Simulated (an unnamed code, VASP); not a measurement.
# Cross-check of HfS2 between VASP and the unnamed code, part 2 of 3

Aim: how closely do two programs agree when they are given the same cell, functional and k mesh? The cell is taken from a series of runs on this material, whose earlier steps may have relaxed, scaled, displaced or heated it; both programs get it as it stands.

VASP 6.6.1 and the unnamed code.

So far: The starting structure; the unnamed code: zone-centre phonons, PBE, pair 1.

**3. VASP: zone-centre phonons, PBE, pair 1**

Level of this step: PBE; plane waves and PAW (Hf_pv, S) (VASP).

The same cell, functional and mesh now go to VASP, with its own data sets.

Lines of VASP's logs that name or quote its potential files are left out.

Contents of INCAR:

```
SYSTEM = HfS2
PREC = Accurate
ENCUT = 500
EDIFF = 1E-08
NELM = 120
ISMEAR = 0
SIGMA = 0.01
LREAL = .FALSE.
ALGO = Normal
GGA = PE
NBANDS = 17
LASPH = .TRUE.
LORBIT = 11
LWAVE = .FALSE.
LCHARG = .FALSE.
ISIF = 2
LDIPOL = .TRUE.
IDIPOL = 3
DIPOL = 0.5 0.5 0.339
LVHAR = .TRUE.
IBRION = 8
GGA_COMPAT = .FALSE.
EFERMI = MIDGAP
NELMDL = -8
KPAR = 2
```

Contents of POSCAR:

```
HfS2
1.0
    3.7980054098      0.0000000000      0.0000000000
   -1.8990027049      3.1626626621      0.0000000000
    0.0000000000      0.0000000000     29.5040000000
Hf S
1 2
Direct
    0.0000000000      0.0000000000      0.3389370933
    0.3359522449      0.6719044897      0.3868259685
    0.6640477551      0.3280955103      0.2910482181
```

Contents of KPOINTS:

```
Automatic mesh
0
Gamma
9 9 1
0 0 0
```

PAW data sets: Hf_pv and S (PBE family, release 64).

On the command line:

```
$ mpirun -np 2 vasp_std
```

Numbers of over 12 decimals in the logs are rounded to 6 here.

Output:

```text
[banner, memory and clock lines left out]
running    2 mpi-ranks, on    1 nodes
 distrk:  each k-point on    1 cores,    2 groups
 distr:  one band on    1 cores,    1 groups

 POSCAR found type information on POSCAR HfS
 POSCAR found :  2 types and       3 ions
 LDA part: xc-table for (Slater+PW92), standard interpolation
 POSCAR, INCAR and KPOINTS ok, starting setup
 FFT: planning ... GRIDC
 FFT: planning ... GRID_SOFT
 FFT: planning ... GRID
 WAVECAR not read
 entering main loop
       N       E                     dE             d eps       ncg     rms          rms(c)
DAV:   1     0.112408874082E+03    0.11241E+03   -0.90193E+03  1058   0.884E+02
DAV:   2    -0.902011239006E+01   -0.12143E+03   -0.11787E+03  1186   0.166E+02
DAV:   3    -0.246450022804E+02   -0.15625E+02   -0.15578E+02  1179   0.591E+01
DAV:   4    -0.249009541586E+02   -0.25595E+00   -0.25537E+00  1211   0.949E+00
DAV:   5    -0.249081394695E+02   -0.71853E-02   -0.71804E-02  1243   0.150E+00
DAV:   6    -0.249084573958E+02   -0.31793E-03   -0.31780E-03  1308   0.312E-01
DAV:   7    -0.249084714621E+02   -0.14066E-04   -0.14065E-04  1212   0.621E-02
DAV:   8    -0.249084721995E+02   -0.73733E-06   -0.73725E-06  1316   0.139E-02    0.454E+01
DAV:   9    -0.229783374380E+02    0.19301E+01   -0.55884E+00   998   0.110E+01    0.348E+01
DAV:  10    -0.230479785962E+02   -0.69641E-01   -0.26644E+00  1143   0.906E+00    0.816E+00
DAV:  11    -0.228746360374E+02    0.17334E+00   -0.81098E-01   975   0.476E+00    0.253E+00
DAV:  12    -0.228742256358E+02    0.41040E-03   -0.51307E-02  1254   0.140E+00    0.958E-01
DAV:  13    -0.228738752748E+02    0.35036E-03   -0.57639E-03  1137   0.381E-01    0.319E-01
DAV:  14    -0.228736713543E+02    0.20392E-03   -0.51996E-04  1258   0.125E-01    0.130E-01
[...]
DAV:  24    -0.228740960343E+02   -0.23350E-05   -0.29880E-08  1045   0.564E-04    0.259E-04
DAV:  25    -0.228740993809E+02   -0.33466E-05   -0.10414E-07  1048   0.711E-04    0.297E-04
DAV:  26    -0.228740997953E+02   -0.41440E-06   -0.19920E-09  1084   0.153E-04    0.232E-04
DAV:  27    -0.228741005086E+02   -0.71328E-06   -0.95947E-09   894   0.229E-04    0.676E-05
DAV:  28    -0.228741006074E+02   -0.98785E-07   -0.36337E-10  1043   0.803E-05    0.252E-05
DAV:  29    -0.228741006583E+02   -0.50952E-07    0.13648E-10   855   0.443E-05    0.623E-05
DAV:  30    -0.228741006768E+02   -0.18433E-07    0.19382E-10   844   0.300E-05    0.340E-05
DAV:  31    -0.228741006801E+02   -0.33526E-08    0.27068E-10   832   0.152E-05
   1 F= -.22874101E+02 E0= -.22874101E+02  d E =0.000000E+00
 Linear response reoptimize wavefunctions to high precision
DAV:   1    -0.228741006821E+02   -0.20052E-08    0.28270E-10   922   0.852E-06
DAV:   2    -0.228741006821E+02    0.33651E-10    0.27344E-10   576   0.263E-06
 Linear response DOF=           6
 Linear response progress:
  Degree of freedom:   1/  6
       N       E                     dE             d eps       ncg     rms          rms(c)
RMM:   1    -0.223869959260E+00   -0.22387E+00    0.36304E+00   949   0.119E+01
RMM:   2    -0.226536476243E+00   -0.26665E-02   -0.37779E-02  1316   0.128E+00    0.495E-01
RMM:   3    -0.225971117073E+00    0.56536E-03   -0.17090E-03  1741   0.213E-01    0.212E-01
RMM:   4    -0.225536339056E+00    0.43478E-03   -0.17967E-04  1809   0.786E-02    0.136E-01
RMM:   5    -0.225100927195E+00    0.43541E-03   -0.51225E-05  1705   0.499E-02    0.103E-02
RMM:   6    -0.225077306981E+00    0.23620E-04   -0.39896E-06  1816   0.116E-02    0.649E-03
RMM:   7    -0.225084618294E+00   -0.73113E-05   -0.11149E-06  1831   0.535E-03    0.524E-03
RMM:   8    -0.225078220263E+00    0.63980E-05    0.33837E-07  1855   0.219E-03    0.204E-03
RMM:   9    -0.225077250434E+00    0.96983E-06    0.12879E-06  1903   0.944E-04    0.242E-04
RMM:  10    -0.225077020367E+00    0.23007E-06    0.60980E-07  2084   0.407E-04    0.825E-05
RMM:  11    -0.225077060738E+00   -0.40371E-07    0.39058E-07  2015   0.250E-04    0.444E-05
RMM:  12    -0.225076998113E+00    0.62625E-07    0.11747E-07  2064   0.186E-04    0.160E-05
RMM:  13    -0.225076984926E+00    0.13187E-07    0.11672E-07  1936   0.158E-04    0.249E-05
[...]
RMM:   3    -0.268762404090E+00    0.12070E-01   -0.20732E-02  1623   0.524E-01    0.267E-01
RMM:   4    -0.267955351716E+00    0.80705E-03   -0.12653E-03  1721   0.167E-01    0.196E-01
RMM:   5    -0.267340651067E+00    0.61470E-03   -0.96323E-04  1744   0.135E-01    0.900E-02
RMM:   6    -0.267445852612E+00   -0.10520E-03   -0.28024E-04  1943   0.700E-02    0.353E-02
RMM:   7    -0.267567320135E+00   -0.12147E-03   -0.21999E-05  1679   0.240E-02    0.819E-03
RMM:   8    -0.267583692992E+00   -0.16373E-04   -0.48420E-06  1860   0.850E-03    0.645E-03
RMM:   9    -0.267655587704E+00   -0.71895E-04   -0.16879E-05  1612   0.864E-03    0.332E-03
RMM:  10    -0.267650455318E+00    0.51324E-05   -0.12238E-05  1870   0.261E-03    0.151E-03
RMM:  11    -0.267702494803E+00   -0.52039E-04   -0.11300E-05  1610   0.616E-03    0.158E-03
RMM:  12    -0.267713309805E+00   -0.10815E-04   -0.67711E-06  1668   0.229E-03    0.117E-03
RMM:  13    -0.267714329266E+00   -0.10195E-05   -0.72854E-07  1727   0.178E-03    0.442E-04
RMM:  14    -0.267712503319E+00    0.18259E-05   -0.10119E-06  1702   0.128E-03    0.392E-04
[...]
RMM:   3    -0.104621743420E+00   -0.37030E-03   -0.46263E-04  2414   0.110E-01    0.268E-01
RMM:   4    -0.105335210429E+00   -0.71347E-03   -0.40505E-04  2378   0.973E-02    0.267E-02
RMM:   5    -0.105152240495E+00    0.18297E-03   -0.31143E-05  2476   0.276E-02    0.160E-02
[... 6 lines left out ...]
RMM:  12    -0.105160535206E+00   -0.10762E-06   -0.45441E-08  2791   0.153E-04    0.807E-05
RMM:  13    -0.105160800849E+00   -0.26564E-06    0.10571E-07  2461   0.130E-04    0.208E-05
RMM:  14    -0.105160950294E+00   -0.14944E-06    0.20724E-07  2596   0.119E-04    0.128E-05
RMM:  15    -0.105160930711E+00    0.19583E-07    0.20358E-07  2731   0.103E-04    0.416E-06
RMM:  16    -0.105160914342E+00    0.16369E-07    0.12237E-07  2527   0.100E-04    0.111E-06
RMM:  17    -0.105160914062E+00    0.28062E-09    0.11843E-07  1783   0.989E-05    0.886E-07
RMM:  18    -0.105160913399E+00    0.66313E-09    0.12755E-07  1743   0.989E-05    0.908E-07
RMM:  19    -0.105160911458E+00    0.19408E-08    0.12684E-07  1850   0.990E-05    0.207E-07
RMM:  20    -0.105160911119E+00    0.33879E-09    0.12701E-07  1741   0.989E-05    0.241E-07
RMM:  21    -0.105160911609E+00   -0.48974E-09    0.12743E-07  1739   0.989E-05    0.154E-07
RMM:  22    -0.105160912444E+00   -0.83486E-09    0.12795E-07  1830   0.989E-05    0.924E-08
 first order change of Fermi-energy  -0.38901E-03
 force on displaced ion       2 direction 1 :  -4.130   0.008  -0.001
 Linear response progress:
  Degree of freedom:   5/  6
       N       E                     dE             d eps       ncg     rms          rms(c)
RMM:   1    -0.103284338048E+00   -0.10328E+00    0.23388E-02  2114   0.192E+00
RMM:   2    -0.103485405552E+00   -0.20107E-03   -0.32507E-03  1443   0.343E-01    0.458E-01
RMM:   3    -0.103854947921E+00   -0.36954E-03   -0.44205E-04  1485   0.109E-01    0.275E-01
[... 15 lines left out ...]
RMM:  19    -0.104394862502E+00    0.26144E-06   -0.24624E-07  2202   0.148E-04    0.204E-05
RMM:  20    -0.104394938637E+00   -0.76136E-07   -0.55366E-07  1758   0.127E-04    0.770E-06
RMM:  21    -0.104394930859E+00    0.77784E-08    0.47129E-08  1621   0.120E-04    0.671E-06
 first order change of Fermi-energy  -0.56179E-01
 force on displaced ion       2 direction 2 :   0.000  -4.560  -0.461
 Linear response progress:
  Degree of freedom:   6/  6
       N       E                     dE             d eps       ncg     rms          rms(c)
RMM:   1    -0.163141951138E+00   -0.16314E+00   -0.13055E-01  2190   0.207E+00
RMM:   2    -0.133742874966E+00    0.29399E-01   -0.95479E-03  1472   0.554E-01    0.557E-01
RMM:   3    -0.132530264911E+00    0.12126E-02   -0.35008E-03  1398   0.226E-01    0.277E-01
RMM:   4    -0.132743062425E+00   -0.21280E-03   -0.34445E-04  1507   0.870E-02    0.985E-02
RMM:   5    -0.132908695524E+00   -0.16563E-03   -0.46261E-05  1614   0.276E-02    0.349E-02
RMM:   6    -0.133016847494E+00   -0.10815E-03   -0.93283E-06  1505   0.130E-02    0.776E-03
RMM:   7    -0.133045426039E+00   -0.28579E-04   -0.13060E-06  1493   0.405E-03    0.455E-03
RMM:   8    -0.133101254906E+00   -0.55829E-04   -0.17674E-06  1464   0.438E-03    0.255E-03
RMM:   9    -0.133106813013E+00   -0.55581E-05   -0.29052E-07  1570   0.165E-03    0.104E-03
RMM:  10    -0.133137406596E+00   -0.30594E-04   -0.13334E-06  1531   0.296E-03    0.490E-04
RMM:  11    -0.133145828145E+00   -0.84215E-05    0.26984E-07  1568   0.925E-04    0.725E-04
RMM:  12    -0.133150993344E+00   -0.51652E-05   -0.24418E-07  1638   0.994E-04    0.303E-04
RMM:  13    -0.133151379593E+00   -0.38625E-06    0.18606E-07  1696   0.710E-04    0.192E-04
RMM:  14    -0.133151073512E+00    0.30608E-06    0.14151E-07  1681   0.562E-04    0.122E-04
[...]
RMM:  20    -0.133147910872E+00   -0.26271E-07    0.12253E-07  1524   0.924E-05    0.112E-06
RMM:  21    -0.133147940126E+00   -0.29254E-07    0.12220E-07  1509   0.871E-05    0.137E-06
RMM:  22    -0.133147993219E+00   -0.53093E-07    0.11965E-07  1498   0.868E-05    0.105E-06
RMM:  23    -0.133148047839E+00   -0.54620E-07    0.91767E-08  1499   0.858E-05    0.694E-07
RMM:  24    -0.133148080825E+00   -0.32986E-07    0.11065E-07  1408   0.851E-05    0.718E-07
RMM:  25    -0.133148096902E+00   -0.16077E-07    0.11929E-07  1379   0.847E-05    0.240E-07
RMM:  26    -0.133148098876E+00   -0.19744E-08    0.11802E-07  1223   0.844E-05    0.103E-07
RMM:  27    -0.133148099147E+00   -0.27010E-09    0.11462E-07  1204   0.844E-05    0.855E-08
 first order change of Fermi-energy  -0.39591E+00
 force on displaced ion       2 direction 3 :   0.000  -0.469  -8.719
 Linear response finished
```

OUTCAR, selected parts (step 3):

```text
ion  position               nearest neighbor table
   1  0.000  0.000  0.339-   3 2.55   2 2.55   3 2.58   2 2.58   3 2.58   2 2.58
   2  0.336  0.672  0.387-   1 2.55   1 2.58   1 2.58
   3  0.664  0.328  0.291-   1 2.55   1 2.58   1 2.58

  LATTYP: Found a base centered orthorhombic cell.
 ALAT       =     3.7980054098
 B/A-ratio  =     1.6654334688
 C/A-ratio  =     7.7682880398

 Subroutine GETGRP returns: Found  4 space group operations
 (whereof  2 operations were pure point group operations)

The static configuration has the point symmetry C_1h.
 The point group associated with its full space group is C_2h.

 Found     25 irreducible k-points:

   k-points           NKPTS =     25   k-points in BZ     NKDIM =     25   number of bands    NBANDS=     17

   dimension x,y,z NGX =    28 NGY =   28 NGZ =  216
   dimension x,y,z NGXF=    56 NGYF=   56 NGZF=  432

   ENCUT  =  500.0 eV  36.75 Ry    6.06 a.u.   6.92  6.73 53.79*2*pi/ulx,y,z

   NELECT =      22.0000    total number of electrons

 k-points in reciprocal lattice and weights: Automatic mesh
   0.00000000  0.00000000  0.00000000       0.012
   0.11111111 -0.00000000  0.00000000       0.049
   0.22222222  0.00000000  0.00000000       0.049
   0.33333333  0.00000000  0.00000000       0.049
   0.44444444  0.00000000  0.00000000       0.049
   0.00000000  0.11111111  0.00000000       0.025
   0.11111111  0.11111111  0.00000000       0.049
   0.22222222  0.11111111  0.00000000       0.049
   0.33333333  0.11111111  0.00000000       0.049
[...]
0.00000000  0.44444444  0.00000000       0.025
   0.11111111  0.44444444  0.00000000       0.025

 dipolmoment           0.000000      0.000000     -0.000000 electrons x Angstroem

 average (electrostatic) potential at core
       1 -47.2705       2 -94.9071       3 -94.9071

  Total       -2.4184537     -0.6903744     -0.2071543      0.0000000     -0.0096881      0.0000000
  in kB      -10.9334950     -3.1210871     -0.9365162      0.0000000     -0.0437984      0.0000000
  external PRESSURE =      -4.9970327 kB  Pullay stress =       0.0000000 kB

  energy-cutoff  :      500.00
  volume of cell :      354.40
      direct lattice vectors                 reciprocal lattice vectors
     3.798005410  0.000000000  0.000000000     0.263296097  0.158094635  0.000000000
    -1.899002705  3.162662662  0.000000000     0.000000000  0.316189271  0.000000000
     0.000000000  0.000000000 29.504000000     0.000000000  0.000000000  0.033893709

 POSITION                                       TOTAL-FORCE (eV/Angst)
 -----------------------------------------------------------------------------------
      0.00000      0.00000     10.00000         0.000000      0.000000      0.000000
      0.00000      2.12501     11.41291         0.000000     -0.003358     -0.065396
      1.89900      1.03766      8.58709        -0.000000      0.003358      0.065396
 -----------------------------------------------------------------------------------
    total drift:                               -0.000000      0.000000      0.000001

 Eigenvectors and eigenvalues of the dynamical matrix
 ----------------------------------------------------

   1 f  =    9.100082 THz    57.177501 2PiTHz  303.546057 cm-1    37.634898 meV
             X         Y         Z           dx          dy          dz
      0.000000  0.000000 10.000000     0.000000   -0.000000   -0.000000
      0.000000  2.125007 11.412913     0.000000   -0.079489   -0.702625
      1.899003  1.037655  8.587087    -0.000000    0.079489    0.702625

   2 f  =    8.673523 THz    54.497355 2PiTHz  289.317602 cm-1    35.870795 meV
             X         Y         Z           dx          dy          dz
      0.000000  0.000000 10.000000     0.000000    0.048227    0.565760
      0.000000  2.125007 11.412913     0.000000   -0.057457   -0.579218
      1.899003  1.037655  8.587087    -0.000000   -0.057457   -0.579218

   3 f  =    7.508128 THz    47.174962 2PiTHz  250.444207 cm-1    31.051110 meV
             X         Y         Z           dx          dy          dz
      0.000000  0.000000 10.000000    -0.000000   -0.000000    0.000000
      0.000000  2.125007 11.412913    -0.000000    0.702625   -0.079489
      1.899003  1.037655  8.587087     0.000000   -0.702625    0.079489

   4 f  =    7.289185 THz    45.799298 2PiTHz  243.141029 cm-1    30.145632 meV
             X         Y         Z           dx          dy          dz
      0.000000  0.000000 10.000000    -0.000000    0.000000    0.000000
      0.000000  2.125007 11.412913    -0.707107   -0.000000   -0.000000
      1.899003  1.037655  8.587087     0.707107    0.000000   -0.000000

   5 f  =    4.104886 THz    25.791762 2PiTHz  136.924275 cm-1    16.976439 meV
             X         Y         Z           dx          dy          dz
      0.000000  0.000000 10.000000    -0.000000    0.510030   -0.078277
      0.000000  2.125007 11.412913     0.000000   -0.604175    0.042936
      1.899003  1.037655  8.587087     0.000000   -0.604175    0.042936

   6 f  =    3.654089 THz    22.959316 2PiTHz  121.887278 cm-1    15.112090 meV
             X         Y         Z           dx          dy          dz
      0.000000  0.000000 10.000000     0.514365    0.000000    0.000000
      0.000000  2.125007 11.412913    -0.606395   -0.000000    0.000000
      1.899003  1.037655  8.587087    -0.606395   -0.000000    0.000000

   7 f/i=    0.001004 THz     0.006308 2PiTHz    0.033487 cm-1     0.004152 meV
             X         Y         Z           dx          dy          dz
      0.000000  0.000000 10.000000     0.857571   -0.000000   -0.000000
      0.000000  2.125007 11.412913     0.363711   -0.000000   -0.000000
      1.899003  1.037655  8.587087     0.363711   -0.000000   -0.000000

   8 f/i=    0.008171 THz     0.051341 2PiTHz    0.272564 cm-1     0.033794 meV
             X         Y         Z           dx          dy          dz
      0.000000  0.000000 10.000000    -0.000000   -0.858704   -0.002257
      0.000000  2.125007 11.412913    -0.000000   -0.362367   -0.000905
      1.899003  1.037655  8.587087    -0.000000   -0.362367   -0.000905

   9 f/i=    0.576897 THz     3.624753 2PiTHz   19.243223 cm-1     2.385854 meV
             X         Y         Z           dx          dy          dz
      0.000000  0.000000 10.000000    -0.000000   -0.013036   -0.820843
      0.000000  2.125007 11.412913    -0.000000    0.019010   -0.403314
      1.899003  1.037655  8.587087    -0.000000    0.019010   -0.403314

 ELASTIC MODULI CONTR FROM IONIC RELAXATION (kBar)
 Direction    XX          YY          ZZ          XY          YZ          ZX
 --------------------------------------------------------------------------------
 XX         -81.2605    -61.1985   -118.4747      0.0000     33.1371     -0.0000
 YY         -61.1985    -92.3290   -122.1535      0.0000    -52.9187     -0.0000
 ZZ        -118.4747   -122.1535   -196.1809      0.0000     -7.1442     -0.0000
 XY           0.0000      0.0000      0.0000     -8.1157      0.0000     30.5256
 YZ          33.1371    -52.9187     -7.1442      0.0000   -144.6663     -0.0000
 ZX          -0.0000     -0.0000     -0.0000     30.5256     -0.0000   -114.8160
 --------------------------------------------------------------------------------

 vacuum level on the upper side and lower side of the slab         1.825         1.825
```

The gap is read on the k-mesh alone, so it is an upper bound where the band edges lie off the mesh. Energies printed during the response cycles are not total energies of the cell. Harder data sets than Hf_pv exist (the GW ones), and pressures, volumes and forces can shift noticeably with them.

**4. Comparison**

Known differences besides the potentials themselves: fixed occupations in the unnamed code, narrow Gaussian smearing in VASP; the unnamed code cuts the interaction across the vacuum, VASP repeats the sheet with a dipole correction (LDIPOL); the data sets hold 38 valence electrons in the unnamed code (on its PAW soft_1 files) and 22 in VASP; the cutoff is 420 eV in the unnamed code and 500 eV in VASP. Total energies have different zeros and are not compared.

Compared:

| quantity | unnamed code | VASP | difference |
| --- | --- | --- | --- |
| frequency 1 of the sorted lists (cm⁻¹) | 0.0 | -19.2 | +19.2 |

That frequency is where the two lists differ most. Here are all the zone-centre modes by rising frequency (cm⁻¹; imaginary ones negative). Three are rigid translations and should lie at zero:

| program | modes |
| --- | --- |
| unnamed code | 0.0, 0.0, 0.0, 125.2, 139.7, 244.1, 251.5, 300.2, 303.6 |
| VASP | -19.2, -0.3, 0.0, 121.9, 136.9, 243.1, 250.4, 289.3, 303.5 |

Not compared: the zone-centre modes one by one (VASP has an acoustic mode far from zero). Where the cell holds vacuum, a pressure given here is an average over it and none of the material.

**5. What the set-up changes**

Further runs change the set-up of one program: the unnamed code's method, potentials or start, or VASP's data sets, cutoff or form of LDA. The table gives that difference for each run.

| run | frequency 1 of the sorted lists (cm⁻¹) |
| --- | --- |
| as above | 19 |
| VASP with the data sets Hf_sv and S and a cutoff of 600 eV | 162 |

**Rerun: the dipole correction in a response run**

The input of VASP's phonon run in step 3 combines linear response (IBRION = 8) with the dipole correction (LDIPOL). VASP doesn't warn of that, but in this version the combination can spoil the modes that move atoms along the normal. The modes show it: a free slab can be moved in any direction at no cost, so three of them must be zero, yet only two lie within 10 cm⁻¹ of zero.

The rerun leaves the dipole correction out. Changes to INCAR:

```diff
-LDIPOL = .TRUE.
-IDIPOL = 3
-DIPOL = 0.5 0.5 0.339
-LVHAR = .TRUE.
-KPAR = 2
+KPAR = 4
```

KPAR shares the k points among the ranks. The runs of the test:

| run | LDIPOL |
| --- | --- |
| first run | on |
| rerun | off |
| finite displacements | on |

The modes in cm⁻¹, with imaginary ones negative and each column sorted, so that a row need not be the same vibration throughout:

| no. | first run | rerun | finite displacements | unnamed code, unchanged |
| --- | --- | --- | --- | --- |
| 1 | -19.2 | -0.3 | -0.1 | 0.0 |
| 2 | -0.3 | 0.0 | 0.0 | 0.0 |
| 3 | 0.0 | 0.0 | 0.0 | 0.0 |
| 4 | 121.9 | 121.9 | 121.9 | 125.2 |
| 5 | 136.9 | 137.1 | 136.9 | 139.7 |
| 6 | 243.1 | 243.1 | 243.0 | 244.1 |
| 7 | 250.4 | 250.4 | 250.5 | 251.5 |
| 8 | 289.3 | 299.3 | 300.3 | 300.2 |
| 9 | 303.5 | 303.4 | 303.4 | 303.6 |

Finite displacements (IBRION = 6) are an independent check, and do work with the dipole correction. Row by row, the rerun and that check differ by at most 1.0 cm⁻¹. The first run was on 2 MPI ranks of AMD EPYC 9R05 (Zen 5), shared host. The new runs used another build of VASP 6.6.1, on 4 MPI ranks of AMD EPYC (Zen 3) in a virtual machine, shared host.

Other runs of this study shared this setting, and were rerun too (modes are numbered from the lowest):

| run | quantity | first | rerun |
| --- | --- | --- | --- |
| PBE phonon run, Hf_sv + S | mode 1 (cm⁻¹) | -162.3 | -0.2 |
|  | mode 8 (cm⁻¹) | 266.1 | 299.7 |

Row by row, the first run and the rerun differ most at no. 1 (-19.2 against -0.3 cm⁻¹) and no. 8 (289.3 against 299.3 cm⁻¹). Row by row, the rerun and the unnamed code differ by at most 3.3 cm⁻¹. The new values replace the first ones. The other numbers above are still those of the first settings.

(Continued in part 3 of 3.)

[Lines on the potential files, build, host, timing and source positions are cut from VASP's logs without a mark.]

[Logs are printed without paths, hosts, clocks, repeated set-up lines and the standing remarks that a program may print on its own settings, such as how far it seeks lower states.]

[Hosts, paths, dates, database ids (printed as entryN), source tags and the programs' standing remarks are cut or masked in the printed files.]

[VASP runs that did not converge can be left out without a line of their own.]
